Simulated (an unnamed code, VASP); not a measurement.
# SiC (Moissanite 3C): VASP beside the unnamed code, part 2 of 2

One calculation is typed for both programs; each brings its own data sets. How far apart do they land? The cell is taken from a series of runs on this material, whose earlier steps may have relaxed, scaled, displaced or heated it; both programs get it as it stands.

VASP 6.6.1 and the unnamed code.

So far: The starting structure; VASP: G0W0 gap, PBE0 form with 60 % exact exchange.

### 3. The unnamed code: G0W0 gap, PBE0 form with 60 % exact exchange

Level of this step: the unnamed code beside VASP: G0W0 on Kohn-Sham DFT, plane waves, PBE0 form with 60 % exact exchange (unnamed code).

The unnamed code runs on its PAW soft_1 files.

The same cell, functional and mesh now go to the unnamed code, which takes its cutoff from its data sets.

input.yaml reads:

```yaml
crystal:
  lattice:
    - [0.0, 2.179, 2.179]
    - [2.179, 0.0, 2.179]
    - [2.179, 2.179, 0.0]
  atoms:
    - { symbol: Si, position: [0.0, 0.0, 0.0] }
    - { symbol: C, position: [0.25, 0.25, 0.25] }
kpoints:
  mp_grid: { grid: [8, 8, 8] }
hamiltonian:
  xc: { exchange: pbe, correlation: pbe, exx: { coeff: 0.6 } }
  pseudopotentials: { kind: paw, paw: { folder: soft_1 } }
scf:
  occupations: { method: fixed }
gw:
  n_empty_bands: 86
  ecut_chi: 150.0
  qp_bands: [v2, c2]
  qp_kpoints: band_edges
  screening: { model: contour_deformation }
```

Command:

```
> dft run input.yaml --threads 3 --pin off --max-ram 92160MiB --backend cuda --events-out ev --progress --plain --runs-dir out --devices 1 --max-vram 13GiB
```

Numbers of over 12 decimals in the logs are rounded to 6 here.

What it wrote:

```text
GPUs: using 1 of 1 available (devices: 1).
Engine: dft, x86_64-unknown-linux-gnu
Pseudopotentials: kind: paw
Pseudopotential: Si, paw, valence charge 4, recommended cutoff 420 eV (normal), soft_1/Si.paw
Pseudopotential: C, paw, valence charge 4, recommended cutoff 420 eV (normal), soft_1/C.paw
Functional definition: unnamed
  parameter a_1 = 0.6
  exchange = (1 - a_1)*pbe_x + a_1*exact_x
  correlation = pbe_c
davidson cushion auto → on  (no smearing: the cushion is to keep the highest requested band from converging to the state above it; pin scf.eigensolver.cushion to override)
device memory: the entry about to start is reckoned to put 0.4 GiB on a device that reports 45.0 GiB free (of which the cap on the GPU budget leaves the run 13.0 GiB)
GPU FFT provider: cuFFT
GPU libraries: cuBLAS 13.8.2, cuFFT 12.4.0, cuSOLVER 12.3.4
Crystal: 2 atoms, lattice volume = 20.692 Å³
Basis set: ecut = 420 eV, 411 PW (Γ)
Bands: 8, of which v1, the nominal top of the filled ones, is band 4 counted from 1 (3 counted from 0)
Symmetry: 24 space group operations
Space group: F-43m (ITA 216), of the structure as read, at distance tolerance 2.7e-5 Å
k-points: 29 of 512 (time reversal used)
Non-local potential: Si, projectors of the file, l = 0: 2, l = 1: 2, l = 2: 1
Non-local potential: C, projectors of the file, l = 0: 2, l = 1: 2, l = 2: 1
PAW form: soft (Blöchl's): semilocal exchange-correlation on the pseudo side does not see the compensation charge
PAW frozen core: Si, regenerated for the run's functional, and the local potential with it (the file was generated under x = pbe(κ = 0.804, μ = 0.219515), c = pbe(β = 0.066725))
PAW frozen core: C, regenerated for the run's functional, and the local potential with it (the file was generated under x = pbe(κ = 0.804, μ = 0.219515), c = pbe(β = 0.066725))
PAW one-centre angular grid: Si, 110 points (default); XC on 64 Gauss nodes
PAW one-centre angular grid: C, 110 points (default); XC on 64 Gauss nodes
Initial density: superposition of atomic densities (chi_scale 0.1, normalization cell, long waves kept (reshape's long-wave potential 0.00 eV rms))
Initial wavefunctions: pseudopotential atomic-orbital guess
GPU buffer pool allocated for 13824 grid points (all kernels)
GPU transforms: local potential and band sums: pruned to the plane-wave sphere, on 24×24×24
Functional: x = pbe(κ = 0.804, μ = 0.219515), c = pbe(β = 0.066725), warm-up for x = 0.4 pbe(κ = 0.804, μ = 0.219515) + 0.6 exact, c = pbe(β = 0.066725)
SCF iter   1: F=—  HF=-888.654693 eV  |F-HF|=—  |Δ(HF+E_count)|=         —  Δρ=1.39e-1  dr2=4.88e0  ethr=1.00e-1  ⟨swp⟩=4.2  Hψ=915  notcnv=0
preconditioner: auto → none  [insulator: Δε(μ)=3.270 eV  Ē_g=14.752 eV  n_scr=0 (ndim 8)  ℏωp=23.1 eV  f_vac=0.000]
iter 2 solved again at ethr=3.78e-3 eV; its pass at ethr=6.10e-2 eV (dr2=3.03e-1 eV) is discarded
SCF iter   2: F=—  HF=-887.225385 eV  |F-HF|=—  |Δ(HF+E_count)|=    1.43e0  Δρ=4.91e-2  dr2=3.06e-1  ethr=3.78e-3  ⟨swp⟩=2.3  Hψ=1214  notcnv=0
SCF iter   3: F=—  HF=-887.149712 eV  |F-HF|=—  |Δ(HF+E_count)|=   7.57e-2  Δρ=2.00e-2  dr2=4.13e-2  ethr=3.78e-3  ⟨swp⟩=2.0  Hψ=580  notcnv=0
SCF iter   4: F=—  HF=-887.148961 eV  |F-HF|=—  |Δ(HF+E_count)|=   7.51e-4  Δρ=1.61e-3  dr2=6.57e-4  ethr=5.17e-4  ⟨swp⟩=2.5  Hψ=597  notcnv=0
SCF iter   5: F=-887.148923 eV  HF=-887.148922 eV  |F-HF|=1.84e-6  |Δ(HF+E_count)|=   3.92e-5  Δρ=1.37e-4  dr2=1.78e-6  ethr=8.21e-6  ⟨swp⟩=3.6  Hψ=782  notcnv=0
SCF 1 stopped early in 5 iterations: F = -887.148923 eV  dr2 = 1.78e-6
  greatest PAW one-centre occupation: 0.647 electrons in one spin orbital (limit 2), on the C atom at site 1 (counted from 0), in its partial waves of l = 0
device memory: the entry about to start is reckoned to put 1.1 GiB on a device that reports 44.9 GiB free (of which the cap on the GPU budget leaves the run 13.0 GiB)
GPU FFT provider: cuFFT
GPU libraries: cuBLAS 13.8.2, cuFFT 12.4.0, cuSOLVER 12.3.4
Initial density: handed on by an earlier stage of this run
Initial wavefunctions: those handed on with the density
GPU buffer pool allocated for 13824 grid points (all kernels)
GPU transforms: local potential and band sums: pruned to the plane-wave sphere, on 24×24×24
Functional: x = 0.4 pbe(κ = 0.804, μ = 0.219515) + 0.6 exact, c = pbe(β = 0.066725)
Exchange kernel: α = 0.6000, full range, Wigner–Seitz truncation, v(0) = 16722.1931 eV·Å³, q-mesh 8×8×8, nearest image of the exchange supercell L = 24.65 Å, pair-density grid 15×15×15, without the augmentation charges, whose exchange is taken in its separable form by FFT convolution over the k-point mesh (sized by the pseudopotential files, 18×18×18 at the most), smooth part of the exact exchange by density-matrix convolution in up to 1.84 GiB of GPU memory as planned if the GPU has room (build and FFT work areas not counted)
Frozen-core exchange: fock
[...]
preconditioner: auto → none  [insulator: Δε(μ)=5.306 eV  Ē_g=20.657 eV  n_scr=0 (ndim 8)  ℏωp=23.1 eV  f_vac=0.000]
SCF iter   2: F=—  HF=-889.342648 eV  |F-HF|=—  |Δ(HF+E_count)|=   9.75e-6  Δρ=1.51e-4  dr2=5.38e-6  ethr=7.67e-8  ⟨swp⟩=4.0  Hψ=867  notcnv=0
SCF iter   3: F=—  HF=-889.342648 eV  |F-HF|=—  |Δ(HF+E_count)|=   3.36e-7  Δρ=1.31e-4  dr2=5.22e-6  ethr=6.33e-8  ⟨swp⟩=3.1  Hψ=795  notcnv=0
[...]
Exchange-term sweep: 24 of 29 (spin, k) points
Exchange-term sweep: 25 of 29 (spin, k) points
Exchange-term sweep: 27 of 29 (spin, k) points
Exchange-term sweep: 28 of 29 (spin, k) points
Exchange-term sweep: 29 of 29 (spin, k) points
G₀W₀ screening: q 1/29
[... further progress lines ...]
hybrid SCF converged: 2 outer / 11 inner (+5 warm-up), last move |dexx| = 1.23e-5 eV, tail = 2.65e-7 eV
Stability not checked: this state was not tested for a lower state beside it, because the functional holds exact exchange (a hybrid, or Hartree-Fock), whose exchange loop this test does not read (fock_operator; see scf.lower_state_search)
Free energy (F): -889.342648 eV
Frozen-core exchange: fock
Harris-Foulkes:  -889.342648 eV  (|F-HF|=2.18e-8)
Internal energy: -889.342648 eV  (E = F + TS)
E sigma→0 (E₀):  -889.342648 eV
Fermi energy:    7.045079 eV
--- Per-component energies (eV) ---
  E_band       = -2.433903
  E_kinetic    = 133.690643
  E_local      = -93.654316  (includes V_loc(G=0)·N_el)
  E_nonlocal   = 42.719068
  E_hartree    = 32.055616
  E_xc         = -48.857539
  E_vxc        = -50.729595  (∫ρ·V_xc dr)
  E_exx        = -44.576004  (= α·E_x^exact, valence–valence)
  E_paw        = -625.759748  (= ΣΔE_a)
  E_vpaw       = -9.417251  (= ΣTr[D̂ρ^β])
  E_aug_tail   = 0.000051  (compensation charges beyond the density's cutoff)
  E_ewald      = -284.783780
  E_core_change = -0.176640  (= ΣΔE_core)
  E_smearing   = -0.000000  (= −TS)
  E_closure    = 0.000000  (closes the sum)
  Σ components = -889.342648   (vs F -889.342648, Δ=0.00e0)
--- Band table (eV; the first three rows and the last of 29) ---
  k-point 0: bands = ["-12.1977", "7.0451", "7.0451", "7.0451", "18.2620", "19.3239"]
  k-point 1: bands = ["-11.8304", "5.2462", "6.8025", "6.8025", "18.4329", "19.7618"]
  k-point 2: bands = ["-10.7579", "1.7317", "6.3024", "6.3024", "17.8491", "20.0372"]
  k-point 28: bands = ["-5.9948", "-1.5893", "0.9118", "1.4390", "16.8303", "21.7525"]
  guard bands above this table: 2 of the run's 8 bands. The solve was not asked for them (output.publish_guard_bands: true or output.eigenvalues: true publishes all)
--- G₀W₀: contour deformation, 6 samples at zero and on the imaginary axis and 3 off it, 512 q-points, 86 empty bands' worth ---
  eigenvalues of the whole cell's RPA ε∞ on this k-mesh (on a slab, of 1 + 4πα/V) = 3.9871, 3.9871, 3.9871; static W/v taken at q = 0 is 0.250809
  bands read: the sum over 90 bands ends inside a degenerate multiplet in 5 slots, whose members it reads at an even weight; the widest, k=1: bands 90 to 91 (counted from 1) at 1/2 each
  gw.qp_kpoints: band_edges: 12 of 29 stored k-points solved, in 1 pass; an edge of the gap read off the rows below is read off those points alone
    valence top: of the k-points left out ik 6 came nearest to being solved in a further pass, in band 4 (counted from 1, as in the quasiparticle table): it holds the edge there only if its correction is more favourable than any solved in that band by at least 0.938 eV; those differ by 0.252 eV
    conduction bottom: of the k-points left out ik 18 came nearest to being solved in a further pass, in band 5 (counted from 1, as in the quasiparticle table): it holds the edge there only if its correction is more favourable than any solved in that band by at least 0.634 eV; those differ by 0.403 eV
    ik  band        ε_KS         Σx   Σc(E_QP)       V_xc       Z   E_QP_lin       E_QP  E_QP is
     0     3      7.0451   -18.4507     1.5311   -18.1000  0.8542     8.2211     8.2254  root
     0     4      7.0451   -18.4507     1.5311   -18.1000  0.8542     8.2211     8.2254  root
     0     5     18.2620    -8.9523    -4.4769   -12.3085  0.8500    17.1467    17.1413  root
     0     6     19.3239    -7.8649    -4.3002   -11.1515  0.8609    18.3146    18.3105  root
     1     3      6.8025   -18.4691     1.5643   -18.1000  0.8537     7.9932     7.9977  root
     1     4      6.8025   -18.4691     1.5643   -18.1000  0.8537     7.9932     7.9977  root
     1     5     18.4329    -8.3650    -4.3611   -11.6646  0.8559    17.3761    17.3714  root
     1     6     19.7618    -7.7786    -4.3878   -11.1119  0.8583    18.7120    18.7073  root
     2     3      6.3024   -18.5495     1.6439   -18.1335  0.8526     7.5253     7.5303  root
     2     4      6.3024   -18.5495     1.6439   -18.1335  0.8526     7.5253     7.5303  root
     2     5     17.8491    -8.4122    -4.2312   -11.6328  0.8605    16.8424    16.8385  root
     2     6     20.0372    -7.2032    -4.4504   -10.5700  0.8572    18.9588    18.9536  root
     3     3      5.8918   -18.6517     1.7171   -18.1893  0.8515     7.1411     7.1465  root
     3     4      5.8918   -18.6517     1.7171   -18.1893  0.8515     7.1411     7.1465  root
     3     5     17.3862    -8.6283    -4.1644   -11.8016  0.8620    16.3987    16.3951  root
     3     6     19.4682    -6.6688    -4.3551    -9.9822  0.8611    18.4311    18.4265  root
     4     3      5.7410   -18.6968     1.7452   -18.2164  0.8511     7.0002     7.0058  root
     4     4      5.7410   -18.6968     1.7452   -18.2164  0.8511     7.0002     7.0058  root
     4     5     17.2302    -8.7254    -4.1426   -11.8825  0.8624    16.2483    16.2448  root
     4     6     19.1531    -6.5480    -4.3069    -9.8343  0.8628    18.1367    18.1324  root
     5     3      6.2005   -18.3816     1.6433   -17.9713  0.8526     7.4285     7.4336  root
     5     4      6.2005   -18.3816     1.6433   -17.9713  0.8526     7.4285     7.4336  root
     5     5     17.9659    -7.6313    -4.1990   -10.8491  0.8627    16.9884    16.9847  root
     5     6     19.4568    -8.7269    -4.5547   -12.1335  0.8486    18.3147    18.3087  root
[...]
17     3      3.5203   -18.5722     2.0823   -17.8970  0.8446     4.9192     4.9274  root
    17     4      3.5203   -18.5722     2.0823   -17.8970  0.8446     4.9192     4.9274  root
    17     5     13.2119    -6.7001    -3.6930    -9.6261  0.8726    12.4467    12.4449  root
    17     6     16.3002    -7.0023    -3.9146   -10.0598  0.8733    15.4455    15.4431  root
    20     3      3.1129   -18.6265     2.1505   -17.9081  0.8431     4.5362     4.5450  root
    20     4      3.1129   -18.6265     2.1505   -17.9081  0.8431     4.5362     4.5450  root
    20     5     12.3520    -6.7087    -3.5751    -9.5657  0.8739    11.6354    11.6339  root
    20     6     15.7379    -7.1575    -3.8507   -10.1726  0.8744    14.9046    14.9024  root
```

Wall time 61 s (1 × NVIDIA H100 80GB HBM3 (shared by up to 6 runs) with 3 threads of AMD EPYC 7R13 (Zen 3), shared host); peak memory 1.4 GiB.

The column dr2 measures how far the density is from self-consistency, as an energy; F and HF (Harris–Foulkes) agree once it is small.

### 4. Differences

Known differences besides the potentials themselves: exact exchange at q = 0 is treated differently, which shows on coarse meshes; VASP keeps PBE cores, the unnamed code makes them for the functional; fixed occupations in the unnamed code, narrow Gaussian smearing in VASP; the cutoff is 420 eV in the unnamed code and 440 eV in VASP; the unnamed code integrates over frequency by contour deformation, VASP on a grid of NOMEGA points; the unnamed code's G0W0 levels solve the quasiparticle equation, VASP's are linearised. Total energies have different zeros and are not compared.

The two programs side by side:

```csv
quantity,unnamed code,VASP,difference
G0W0 gap on the mesh (eV),3.41,2.73,+0.68
Kohn-Sham gap under it (eV),5.31,2.95,+2.35
```

### 5. Results

- difference in G0W0 gap on the mesh (G0W0 gap, PBE0 form with 60 % exact exchange): 0.68 eV

**Reading.** The difference in G0W0 gap on the mesh is 0.68 eV (G0W0 gap, PBE0 form with 60 % exact exchange). Part of the difference in the G0W0 gap can come from VASP's linearised levels. Such differences can come from data sets, numerical settings and the points named under the comparisons, not from the functional's error against experiment.

### Correction: the share of exact exchange, and the frequency grid

The input and log of the run discussed here aren't shown above.

The two programs did not start from the same functional. The comparison was meant to have 60 % exact exchange, as the headings say and as the unnamed code was given, but the INCAR of VASP's G0W0 run has AEXX = 0.25. That is a valid input, so VASP had no reason to object, and the first comparison says nothing about the programs. The ground state, the empty bands and the GW step all have to be run again with the right share.

The frequency grid is coarse too. NOMEGA = 64 has to cover frequencies up to 246 eV, and near 10 eV its points are 0.54 eV apart. Unless CSHIFT is set, fewer frequencies also mean a wider broadening of the response, and a wide broadening shifts the quasiparticle levels.

The cure is more frequencies, with the end of the grid's dense part (OMEGAMAX) set by hand. CSHIFT is fixed as well, or the broadening would change with every grid. After a fresh ground state and empty bands, the GW step runs with these changes:

```diff
-AEXX = 0.25
+AEXX = 0.6
-NOMEGA = 64
+NOMEGA = 384
+MAXMEM = 1400
+OMEGAMAX = 30
+CSHIFT = 0.2
```

MAXMEM only caps each rank's memory. All runs of the test:

| run | NOMEGA | OMEGAMAX (eV) | CSHIFT (eV) | spacing near 10 eV (eV) | gap (eV) |
| --- | --- | --- | --- | --- | --- |
| first run | 64 | default | default | 0.54 | 2.726 |
| with AEXX mended | 64 | default | default | 0.62 | 3.440 |
| test | 192 | 30 | 0.4 | 0.30 | 3.439 |
| test | 192 | 30 | 0.2 | 0.30 | 3.430 |
| rerun | 384 | 30 | 0.2 | 0.15 | 3.430 |

Doubling the grid from 192 to 384 points moves the gap by under 1 meV. Halving the broadening from 0.4 to 0.2 eV moves it by 9 meV. That leaves about 0.02 eV of doubt from the frequency integration. The first run was on 8 MPI ranks of Intel Xeon Platinum 8375C at 2.90GHz (Ice Lake), shared host. The new runs used another build of VASP 6.6.1, on 8 MPI ranks of AMD EPYC (Zen 4) in a virtual machine, shared host.

The quasiparticle gap on this mesh is 3.43 eV, not 2.73 eV: the first set-up put it 0.70 eV (21 %) too low. Convergence in the bands, the response cutoff and the k mesh is a separate matter, which this test doesn't settle.

Beside the unnamed code, whose run is unchanged:

| quantity (eV) | unnamed code | VASP, first | VASP, rerun | difference, first | difference, rerun |
| --- | --- | --- | --- | --- | --- |
| G0W0 gap | 3.41 | 2.73 | 3.43 | +0.68 | -0.02 |
| starting gap | 5.31 | 2.95 | 5.33 | +2.35 | -0.03 |

The two programs' G0W0 gaps were 0.68 eV apart, and now are 0.02 eV apart. Most of the first difference came from VASP's set-up.

[Lines on the potential files, build, host, timing and source positions are cut from VASP's logs without a mark.]

[Logs are printed without paths, hosts, clocks, repeated set-up lines and the standing remarks that a program may print on its own settings, such as how far it seeks lower states.]

[Hosts, paths, dates, database ids (printed as entryN), source tags and the programs' standing remarks are cut or masked in the printed files.]
